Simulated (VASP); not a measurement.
# Mesh, vacuum, cutoff and functional for Rh(100)

Aim: find which settings matter for a slab model of Rh(100), and what they cost.

Calculated with VASP 6.6.1; PBEsol; plane waves and PAW (Rh), in the first sound run; inputs show where later runs differ.

Most raw output is cut from this account.

## (1) The structure

The cell holds 7 atoms: 7 Rh. Its edges and angles: a = 2.687 Å, b = 2.687 Å, c = 29.400 Å, α = 90.0°, β = 90.0°, γ = 90.0°. Vacuum lies along c.

## (2) The base run

The base run sets the number that all others are held against.

File INCAR:

```
SYSTEM = Rh
PREC = Normal
ENCUT = 350
EDIFF = 1E-06
NELM = 120
ISMEAR = 1
SIGMA = 0.1
LREAL = .FALSE.
ALGO = Normal
GGA = PS
NBANDS = 39
LORBIT = 11
LWAVE = .FALSE.
LCHARG = .FALSE.
KPAR = 4
IDIPOL = 3
LDIPOL = .TRUE.
DIPOL = 0.5 0.5 0.5
LVHAR = .TRUE.
LVACPOTAV = .TRUE.
NEDOS = 1500
```

File POSCAR:

```
Rh
1.0
    2.6870057685      0.0000000000      0.0000000000
    0.0000000000      2.6870057685      0.0000000000
    0.0000000000      0.0000000000     29.4000000000
Rh
7
Direct
    0.0000000000      0.0000000000      0.3061224490
    0.5000000000      0.5000000000      0.3707482993
    0.0000000000      0.0000000000      0.4353741497
    0.5000000000      0.5000000000      0.5000000000
    0.0000000000      0.0000000000      0.5646258503
    0.5000000000      0.5000000000      0.6292517007
    0.0000000000      0.0000000000      0.6938775510
```

File KPOINTS:

```
Automatic mesh
0
Gamma
9 9 1
0 0 0
```

PAW data sets: Rh (PBE family, release 64).

Command:

```bash
mpirun -np 4 vasp_std
```

The job ended after 16 s (4 MPI ranks of Intel Xeon Platinum 8488C (Sapphire Rapids), shared host; peak memory 0.69 GiB; 57 s of CPU time).

This run has no spin polarisation. Its electron count is odd, so without a moment it is a metal by construction. The PAW data sets were made with PBE, which is usual practice but a small mismatch for other functionals.

Numbers from this step:

| Item | Value |
| --- | --- |
| electronic cycles | 29 |
| electrons | 63 |
| free energy (TOTEN) | -54.3567 eV |
| energy at zero smearing | -54.3542 eV |
| Fermi energy | 2.424 eV |
| labelled metallic, from the levels on this mesh | yes |
| dipole moment | 0, 0, 0 e·Å |
| vacuum levels | 7.586, 7.586 eV |
| work functions of the upper and lower face | 5.162, 5.162 eV |
| highest filled level below the vacuum | 5.162 eV |

The planar average of the electrostatic potential oscillates, so the rows of the table below give means over windows of 1.89 Å about each position, cut where the curve ends. Its maxima inside the range that stand out by 2 % of the span (Å: eV): 10.0: -3.26, 11.9: -3.54, 13.8: -3.55, 15.6: -3.55, 17.5: -3.54, 19.4: -3.26. Its minima: 9.0: -17.9, 10.9: -18.3, 12.8: -18.4, 14.7: -18.4, 16.6: -18.4, 18.5: -18.3, 20.4: -17.9.

Zero at the Fermi level. Table of planar average of the electrostatic potential by height; means over each step:

| height (Å) | planar average of the electrostatic potential (eV) |
| --- | --- |
| 0.94 | 5.17 |
| 2.83 | 5.17 |
| 4.73 | 5.16 |
| 6.62 | 4.93 |
| 8.51 | -8.33 |
| 10.40 | -11.4 |
| 12.29 | -11.6 |
| 14.18 | -11.6 |
| 16.07 | -11.6 |
| 17.96 | -11.6 |
| 19.85 | -11.2 |
| 21.74 | 0.931 |
| 23.62 | 5.14 |
| 25.52 | 5.17 |
| 27.41 | 5.17 |
| 29.30 | 5.17 |

Density of states in the PAW spheres, an atom over height of the layer and energy from the Fermi level.

Ten even steps from '_' (0.00 states/eV) to '@' (2.26 states/eV), each cell a mean:
```
##%%%%%%%%%%##
%%**++++++**%%
@@++++**++++@@
@@++++==++++@@
**==**++**==**
@@++++**++++@@
%%++++++++++%%
******++******
##%%@@@@@@%%##
++++##**##++++
++++**++**++++
++**==++==**++
==**======**==
++%%==++==%%++
::####**####::
..++##**##++..
__::==++==::__
______..______
______________
______________
______________
______________
```
Columns: height of the layer (Å) from 9 to 20.4; rows upwards: energy from the Fermi level (eV) from -7.9 to 0.5.

Force by atom:

| atom | x (eV/Å) | y (eV/Å) | z (eV/Å) | size |
| --- | --- | --- | --- | --- |
| Rh1 | 0.000 | 0.000 | 0.877 | 0.877 |
| Rh2 | 0.000 | 0.000 | -0.538 | 0.538 |
| Rh3 | 0.000 | 0.000 | -0.083 | 0.083 |
| Rh4 | 0.000 | 0.000 | 0.000 | 0.000 |
| Rh5 | 0.000 | 0.000 | 0.083 | 0.083 |
| Rh6 | 0.000 | 0.000 | 0.538 | 0.538 |
| Rh7 | 0.000 | 0.000 | -0.877 | 0.877 |

The highest filled level lies 5.16 eV below the vacuum at the upper face.

Only the dipole across the slab is computed (IDIPOL = 3); zeros along the plane are no results.

The map of layer states is cut here 0.5 eV above the Fermi level, so it leaves out the states above that.

## (3) Another mesh, mesh points along a 3, k-mesh 3×3×1

The mesh decides how well the Fermi level or the band edge is found.

INCAR, as its differences from that of step 2:

```diff
@@ -14,3 +14,3 @@
 LCHARG = .FALSE.
-KPAR = 4
+NCORE = 4
 IDIPOL = 3
@@ -20,2 +20 @@
 LVACPOTAV = .TRUE.
-NEDOS = 1500
```

POSCAR is that of step 2.

File KPOINTS:

```
Automatic mesh
0
Gamma
3 3 1
0 0 0
```

Command:

```bash
mpirun -np 4 vasp_std
```

Elapsed: 5.4 s, on 4 MPI ranks; peak memory 0.42 GiB; 16 s of CPU time.

Numbers from this step:

| Property | Result |
| --- | --- |
| electronic cycles | 36 |
| free energy (TOTEN) | -51.6724 eV |
| energy at zero smearing | -51.6697 eV |
| Fermi energy | 2.524 eV |
| vacuum levels | 7.451, 7.451 eV |
| work functions of the upper and lower face | 4.927, 4.927 eV |
| highest filled level below the vacuum | 4.927 eV |

Force by atom:

| atom | x (eV/Å) | y (eV/Å) | z (eV/Å) | size |
| --- | --- | --- | --- | --- |
| Rh1 | 0.00 | 0.00 | 1.89 | 1.89 |
| Rh2 | 0.00 | 0.00 | -0.97 | 0.97 |
| Rh3 | 0.00 | 0.00 | 0.12 | 0.12 |
| Rh4 | 0.00 | 0.00 | 0.00 | 0.00 |
| Rh5 | 0.00 | 0.00 | -0.12 | 0.12 |
| Rh6 | 0.00 | 0.00 | 0.97 | 0.97 |
| Rh7 | 0.00 | 0.00 | -1.89 | 1.89 |

Against the base run its depth below the vacuum changes by -0.24 eV and the energy by +383.5 meV an atom.

## (4) Another mesh, mesh points along a 6, k-mesh 6×6×1

INCAR, as its differences from that of step 3:

```diff
@@ -14,3 +14,3 @@
 LCHARG = .FALSE.
-NCORE = 4
+KPAR = 4
 IDIPOL = 3
```

POSCAR is that of step 3.

File KPOINTS:

```
Automatic mesh
0
Gamma
6 6 1
0 0 0
```

Command:

```bash
mpirun -np 4 vasp_std
```

Wall time 11 s (4 MPI ranks); peak memory 0.64 GiB; 41 s of CPU time.

Against the base run its depth below the vacuum changes by +0.01 eV and the energy by +10.7 meV an atom.

## (5) Another mesh, mesh points along a 12, k-mesh 12×12×1

INCAR is that of step 4.

POSCAR is that of step 4.

File KPOINTS:

```
Automatic mesh
0
Gamma
12 12 1
0 0 0
```

Command:

```bash
mpirun -np 4 vasp_std
```

It took 22 s on 4 MPI ranks; peak memory 0.82 GiB; 82 s of CPU time.

Against the base run its depth below the vacuum changes by -0.03 eV and the energy by -6.0 meV an atom.

## (6) Comparing the runs

Times are for 4 MPI ranks of Intel Xeon Platinum 8488C (Sapphire Rapids), shared host. Results by setting:

| no. | mesh points along a | highest filled level below the vacuum (eV) | energy at zero smearing less the lowest (eV) | time | memory (GiB) |
| --- | --- | --- | --- | --- | --- |
| 1 | 3 | 4.927 | 2.726 | 5.4 s | 0.42 |
| 2 | 6 | 5.176 | 0.1165 | 11 s | 0.64 |
| 3 | 12 | 5.137 | 0 | 22 s | 0.82 |

## (7) Another vacuum, vacuum width 5

Too little vacuum lets the faces of neighbouring images overlap, and too much only costs plane waves.

INCAR is that of step 5.

File POSCAR:

```
Rh
1.0
    2.6870057685      0.0000000000      0.0000000000
    0.0000000000      2.6870057685      0.0000000000
    0.0000000000      0.0000000000     16.4000000000
Rh
7
Direct
    0.0000000000      0.0000000000      0.1524390244
    0.5000000000      0.5000000000      0.2682926829
    0.0000000000      0.0000000000      0.3841463415
    0.5000000000      0.5000000000      0.5000000000
    0.0000000000      0.0000000000      0.6158536585
    0.5000000000      0.5000000000      0.7317073171
    0.0000000000      0.0000000000      0.8475609756
```

File KPOINTS:

```
Automatic mesh
0
Gamma
9 9 1
0 0 0
```

Command:

```bash
mpirun -np 4 vasp_std
```

The job ended after 6.8 s (4 MPI ranks; peak memory 0.63 GiB).

This step gave:

- electronic cycles: 20
- free energy (TOTEN): -54.3969 eV
- energy at zero smearing: -54.3943 eV
- Fermi energy: 8.418 eV

Force by atom:

| atom | x (eV/Å) | y (eV/Å) | z (eV/Å) | size |
| --- | --- | --- | --- | --- |
| Rh1 | 0.000 | 0.000 | 0.791 | 0.791 |
| Rh2 | 0.000 | 0.000 | -0.543 | 0.543 |
| Rh3 | 0.000 | 0.000 | -0.091 | 0.091 |
| Rh4 | 0.000 | 0.000 | 0.000 | 0.000 |
| Rh5 | 0.000 | 0.000 | 0.091 | 0.091 |
| Rh6 | 0.000 | 0.000 | 0.543 | 0.543 |
| Rh7 | 0.000 | 0.000 | -0.791 | 0.791 |

The program found no flat vacuum in this gap and printed no vacuum level, so no level below the vacuum can be given.

## (8) Another vacuum, vacuum width 8

INCAR is that of step 7.

File POSCAR:

```
Rh
1.0
    2.6870057685      0.0000000000      0.0000000000
    0.0000000000      2.6870057685      0.0000000000
    0.0000000000      0.0000000000     19.4000000000
Rh
7
Direct
    0.0000000000      0.0000000000      0.2061855670
    0.5000000000      0.5000000000      0.3041237113
    0.0000000000      0.0000000000      0.4020618557
    0.5000000000      0.5000000000      0.5000000000
    0.0000000000      0.0000000000      0.5979381443
    0.5000000000      0.5000000000      0.6958762887
    0.0000000000      0.0000000000      0.7938144330
```

KPOINTS is that of step 7.

Command:

```bash
mpirun -np 4 vasp_std
```

Run time: 8.4 s. Hardware: 4 MPI ranks; peak memory 0.59 GiB.

The program found no flat vacuum in this gap and printed no vacuum level, so no level below the vacuum can be given.

## (9) Another vacuum, vacuum width 24

INCAR is that of step 8.

File POSCAR:

```
Rh
1.0
    2.6870057685      0.0000000000      0.0000000000
    0.0000000000      2.6870057685      0.0000000000
    0.0000000000      0.0000000000     35.4000000000
Rh
7
Direct
    0.0000000000      0.0000000000      0.3389830508
    0.5000000000      0.5000000000      0.3926553672
    0.0000000000      0.0000000000      0.4463276836
    0.5000000000      0.5000000000      0.5000000000
    0.0000000000      0.0000000000      0.5536723164
    0.5000000000      0.5000000000      0.6073446328
    0.0000000000      0.0000000000      0.6610169492
```

KPOINTS is that of step 8.

Command:

```bash
mpirun -np 4 vasp_std
```

It took 18 s on 4 MPI ranks; peak memory 0.75 GiB; 65 s of CPU time.

Against the base run its depth below the vacuum changes by +0.00 eV and the energy by +0.2 meV an atom.

## (10) Comparing the runs

Times are for 4 MPI ranks of Intel Xeon Platinum 8488C (Sapphire Rapids), shared host. The runs compared:

| no. | vacuum width | electronic cycles | time | memory (GiB) |
| --- | --- | --- | --- | --- |
| 1 | 5 | 20 | 6.8 s | 0.63 |
| 2 | 8 | 22 | 8.4 s | 0.59 |
| 3 | 24 | 30 | 18 s | 0.75 |

## (11) A lower cutoff, ENCUT 210

A lower cutoff is cheaper, and the test is whether a potential difference survives it better than the total energy.

INCAR, as its differences from that of step 9:

```diff
@@ -2,3 +2,3 @@
 PREC = Normal
-ENCUT = 350
+ENCUT = 210
 EDIFF = 1E-06
```

File POSCAR:

```
Rh
1.0
    2.6870057685      0.0000000000      0.0000000000
    0.0000000000      2.6870057685      0.0000000000
    0.0000000000      0.0000000000     29.4000000000
Rh
7
Direct
    0.0000000000      0.0000000000      0.3061224490
    0.5000000000      0.5000000000      0.3707482993
    0.0000000000      0.0000000000      0.4353741497
    0.5000000000      0.5000000000      0.5000000000
    0.0000000000      0.0000000000      0.5646258503
    0.5000000000      0.5000000000      0.6292517007
    0.0000000000      0.0000000000      0.6938775510
```

KPOINTS is that of step 9.

Command:

```bash
mpirun -np 4 vasp_std
```

Run time: 7.6 s. Hardware: 4 MPI ranks; peak memory 0.61 GiB.

This step gave:

```
electronic cycles                     : 25
free energy (TOTEN)                   : -54.2678 eV
energy at zero smearing               : -54.2650 eV
Fermi energy                          : 2.399 eV
highest filled level below the vacuum : 5.193 eV
```

Against the base run its depth below the vacuum changes by +0.03 eV and the energy by +12.7 meV an atom. The program printed no vacuum level, so the number is read from the planar average a third of the way across the gap.

## (12) A lower cutoff, ENCUT 280

INCAR, as its differences from that of step 11:

```diff
@@ -2,3 +2,3 @@
 PREC = Normal
-ENCUT = 210
+ENCUT = 280
 EDIFF = 1E-06
```

POSCAR is that of step 11.

KPOINTS is that of step 11.

Command:

```bash
mpirun -np 4 vasp_std
```

Wall time 11 s (4 MPI ranks); peak memory 0.62 GiB.

Numbers from this step:

```yaml
electronic_cycles: 29
free_energy_toten: -54.4194 eV
energy_at_zero_smearing: -54.4169 eV
fermi_energy: 2.426 eV
vacuum_levels: 7.576, 7.576 eV
work_functions_of_the_upper_and_lower_face: 5.150, 5.150 eV
highest_filled_level_below_the_vacuum: 5.150 eV
```

Against the base run its depth below the vacuum changes by -0.01 eV and the energy by -9.0 meV an atom.

## (13) Another smearing width, SIGMA 0.02

The width trades sharpness at the Fermi level against the mesh needed.

INCAR, as its differences from that of step 12:

```diff
@@ -2,3 +2,3 @@
 PREC = Normal
-ENCUT = 280
+ENCUT = 350
 EDIFF = 1E-06
@@ -6,3 +6,3 @@
 ISMEAR = 1
-SIGMA = 0.1
+SIGMA = 0.02
 LREAL = .FALSE.
```

POSCAR is that of step 12.

KPOINTS is that of step 12.

Command:

```bash
mpirun -np 4 vasp_std
```

It took 14 s on 4 MPI ranks; peak memory 0.71 GiB; 52 s of CPU time.

Numbers from this step:

- electronic cycles: 30
- free energy (TOTEN): -54.3543 eV
- energy at zero smearing: -54.3543 eV
- Fermi energy: 2.437 eV
- work functions of the upper and lower face: 5.139, 5.139 eV
- highest filled level below the vacuum: 5.139 eV

Against the base run its depth below the vacuum changes by -0.02 eV and the energy by -0.0 meV an atom.

## (14) Another smearing width, SIGMA 0.4

INCAR, as its differences from that of step 13:

```diff
@@ -6,3 +6,3 @@
 ISMEAR = 1
-SIGMA = 0.02
+SIGMA = 0.4
 LREAL = .FALSE.
```

POSCAR is that of step 13.

KPOINTS is that of step 13.

Command:

```bash
mpirun -np 4 vasp_std
```

It took 15 s on 4 MPI ranks; peak memory 0.68 GiB.

Numbers from this step:

- free energy (TOTEN): -54.3595 eV
- energy at zero smearing: -54.3690 eV
- Fermi energy: 2.418 eV
- vacuum levels: 7.592, 7.592 eV
- work functions of the upper and lower face: 5.174, 5.174 eV
- highest filled level below the vacuum: 5.174 eV

Against the base run its depth below the vacuum changes by +0.01 eV and the energy by -2.1 meV an atom.

The program warns that the highest band is occupied in this run, so too few bands may distort its numbers.

## (15) Another level, functional LDA

This step: LDA; plane waves and PAW (Rh) (VASP 6.6.1).

Beside the numerical settings stands the choice of exchange and correlation.

INCAR, as its differences from that of step 14:

```diff
@@ -6,6 +6,6 @@
 ISMEAR = 1
-SIGMA = 0.4
+SIGMA = 0.1
 LREAL = .FALSE.
 ALGO = Normal
-GGA = PS
+GGA = CA
 NBANDS = 39
```

POSCAR is that of step 14.

KPOINTS is that of step 14.

Command:

```bash
mpirun -np 4 vasp_std
```

The job ended after 13 s (4 MPI ranks; peak memory 0.63 GiB).

The PAW data sets were made with PBE, though LDA sets exist; this is a small mismatch.

Numbers from this step:

- electronic cycles: 29
- free energy (TOTEN): -58.0988 eV
- energy at zero smearing: -58.0963 eV
- Fermi energy: 2.223 eV
- vacuum levels: 7.649, 7.649 eV
- work functions of the upper and lower face: 5.426, 5.426 eV
- highest filled level below the vacuum: 5.426 eV

Force by atom:

| atom | x (eV/Å) | y (eV/Å) | z (eV/Å) | size |
| --- | --- | --- | --- | --- |
| Rh1 | 0.00 | 0.00 | 1.10 | 1.10 |
| Rh2 | 0.00 | 0.00 | -0.55 | 0.55 |
| Rh3 | 0.00 | 0.00 | -0.08 | 0.08 |
| Rh4 | 0.00 | 0.00 | 0.00 | 0.00 |
| Rh5 | 0.00 | 0.00 | 0.08 | 0.08 |
| Rh6 | 0.00 | 0.00 | 0.55 | 0.55 |
| Rh7 | 0.00 | 0.00 | -1.10 | 1.10 |

Against the base run its depth below the vacuum changes by +0.26 eV.

## (16) Another level, functional PBE

This step: PBE; plane waves and PAW (Rh) (VASP 6.6.1).

INCAR, as its differences from that of step 15:

```diff
@@ -9,3 +9,3 @@
 ALGO = Normal
-GGA = CA
+GGA = PE
 NBANDS = 39
```

POSCAR is that of step 15.

KPOINTS is that of step 15.

Command:

```bash
mpirun -np 4 vasp_std
```

The job ended after 14 s (4 MPI ranks; peak memory 0.68 GiB).

Against the base run its depth below the vacuum changes by -0.12 eV.

## (17) Another level, functional RPBE

This step: RPBE; plane waves and PAW (Rh) (VASP 6.6.1).

INCAR, as its differences from that of step 16:

```diff
@@ -9,3 +9,3 @@
 ALGO = Normal
-GGA = PE
+GGA = RP
 NBANDS = 39
```

POSCAR is that of step 16.

KPOINTS is that of step 16.

Command:

```bash
mpirun -np 4 vasp_std
```

Wall time 14 s (4 MPI ranks); peak memory 0.69 GiB.

Against the base run its depth below the vacuum changes by -0.31 eV.

## Rerun: too few bands and LASPH was left off

The log of the single point in step 14 has this warning:

```text
 -----------------------------------------------------------------------------
|                                                                             |
|               ----> ADVICE to this user running VASP <----                  |
|                                                                             |
|     Your highest band is occupied at some k-points! Unless you are          |
|     performing a calculation for an insulator or semiconductor, without     |
|     unoccupied bands, you have included TOO FEW BANDS!! Please increase     |
|     the parameter NBANDS in file INCAR to ensure that the highest band      |
|     is unoccupied at all k-points. It is always recommended to include      |
|     a few unoccupied bands to accelerate the convergence of                 |
|     molecular-dynamics runs (even for insulators or semiconductors),        |
|     since the presence of unoccupied bands improves wavefunction            |
|     prediction and helps to suppress 'band-crossings'.                      |
|                                                                             |
 -----------------------------------------------------------------------------
```

With 39 bands, the top one holds electrons at some k points. With no empty band above it, the run can't tell whether further states should hold some too. If they should, the Fermi level and all that follows from it are off.

The input of the same run doesn't set LASPH, which is off by default. Inside the PAW spheres, exchange and correlation then miss part of what the density's non-spherical shape contributes. That usually matters most for d and f shells, such as those of Rh, and VASP doesn't warn of it.

The log of the same run has this warning:

```text
 -----------------------------------------------------------------------------
|                                                                             |
|           W    W    AA    RRRRR   N    N  II  N    N   GGGG   !!!           |
|           W    W   A  A   R    R  NN   N  II  NN   N  G    G  !!!           |
|           W    W  A    A  R    R  N N  N  II  N N  N  G       !!!           |
|           W WW W  AAAAAA  RRRRR   N  N N  II  N  N N  G  GGG   !            |
|           WW  WW  A    A  R   R   N   NN  II  N   NN  G    G                |
|           W    W  A    A  R    R  N    N  II  N    N   GGGG   !!!           |
|                                                                             |
|     Did not find any points to average over, which means that no vacuum     |
|     field-free region was found. Please increase the size of  your cell     |
|     in the dimension of the dipole correction to obtain accurate            |
|     workfunction values.                                                    |
|                                                                             |
 -----------------------------------------------------------------------------
```

Levels are measured from the potential in the vacuum, so it has to be flat there. Widening the vacuum shows whether it was wide enough.

The rerun has more bands, turns LASPH on and has 16 Å more vacuum, with the slab unchanged. Changes to INCAR:

```diff
-NBANDS = 39
+NBANDS = 64
+LASPH = .TRUE.
```

Started by `mpirun -np 4 vasp_std`, it ends with:

```text
DAV:  28    -0.543589485477E+02   -0.34278E-05   -0.28329E-08  1472   0.913E-04    0.774E-04
DAV:  29    -0.543589500376E+02   -0.14899E-05   -0.14591E-08  1528   0.690E-04    0.800E-04
DAV:  30    -0.543589506879E+02   -0.65027E-06   -0.19228E-08  1392   0.660E-04
```

The runs side by side:

| run | bands | LASPH | cell height (Å) | work function, upper face (eV) | wall time |
| --- | --- | --- | --- | --- | --- |
| first run | 39 | off | 29.4 | 5.174 | 15 s |
| the same again | 39 | off | 29.4 | 5.174 | 17 s |
| test | 56 | on | 37.4 | 5.177 | 30 s |
| rerun | 64 | on | 45.4 | 5.178 | 40 s |

The last step of the series changes these results by at most 0.001 eV, which is about how well the rerun is converged in these settings. The warning on the bands is gone from the rerun's log. The rerun's log still has the warning on the vacuum. The first run was on 4 MPI ranks of Intel Xeon Platinum 8488C (Sapphire Rapids), shared host. The new runs used another build of VASP 6.6.1, on 4 MPI ranks of AMD EPYC (Zen 3) in a virtual machine, shared host.

The work function at the upper face goes from 5.174 to 5.178 eV (+0.1 %). The other numbers above are still those of the first settings.

(Part 1 of 2 ends here.)

[Lines on the potential files, build, host, timing and source positions are cut from VASP's logs without a mark.]

[Logs are printed without paths, hosts, clocks, repeated set-up lines and the standing remarks that a program may print on its own settings, such as how far it seeks lower states.]

[Hosts, paths, dates, database ids (printed as entryN), source tags and the programs' standing remarks are cut or masked in the printed files.]

[Runs that stopped without an error message from VASP are left out.]

[In band tables of VASP the shares of atoms and orbitals are scaled to a sum of 1 inside the atoms' spheres.]
